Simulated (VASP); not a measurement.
# What PBE and r²SCAN cost for Zr3PdSe4

The system is a crystal of composition Zr3PdSe4. A run at the r²SCAN level (8 atoms, 6×6×8 k mesh) needed 10 min in VASP, with 4 MPI ranks on an AMD EPYC 7R43 (Zen 3).

Cell: 8 atoms, space group P-6m2, edges of 7.164, 7.164 and 3.653 Å, angles of 90°, 90° and 120°, 20.30 Å³ per atom. Single points with forces and stress, run with VASP 6.6.1. Settings: plane waves to 520 eV with PAW (Pd, Se, Zr_sv); no spin polarisation.

| Method | k mesh | Gap (eV) | Pressure (GPa) | Largest force (eV/Å) | Wall time | Hardware |
| --- | --- | --- | --- | --- | --- | --- |
| PBE | 4×4×6 | none | 0.0 | 0.024 | 1.7 min | 1 MPI rank, AMD EPYC 7R13 (Zen 3) |
| r²SCAN | 6×6×8 | none | −0.7 | 0.156 | 10 min | 4 MPI ranks, AMD EPYC 7R43 (Zen 3) |

No cost ratio is given, since the runs differ in hardware and settings.

The r²SCAN run was launched with `mpirun -np 4 vasp_std > vasp.out`.

Each time is the wall time of a single run on a shared host, where other jobs can slow it. The results hold for the settings shown, and need not be converged.

Refining the calculation:

The output of one of the VASP runs behind these results (Zr3PdSe4, PBE, 4×4×6 mesh) holds a warning:

```
You have a (more or less) 'small supercell' and for smaller cells
it is recommended to use the reciprocal-space projection scheme!
The real-space optimization is not efficient for small cells and it
is also less accurate ...
Therefore, set LREAL=.FALSE. in the INCAR file.
```

LREAL = Auto evaluates the projectors on a real-space grid. That approximation is meant to save time in large cells, and LREAL = .FALSE. avoids its error.

The run was repeated with this line in the INCAR, all else as before:

```
LREAL = .FALSE.
```

The warning no longer appears.

|  | first run | second run |
| --- | --- | --- |
| largest force on an atom (eV/Å) | 0.024 | 0.019 |

Here the changes are small in absolute terms, which could only be known by checking.

Both runs used VASP 6.6.1, the later one in a build with local bug fixes. The second took 111 s on one core of an Intel Xeon Platinum 8259CL, on a shared host.
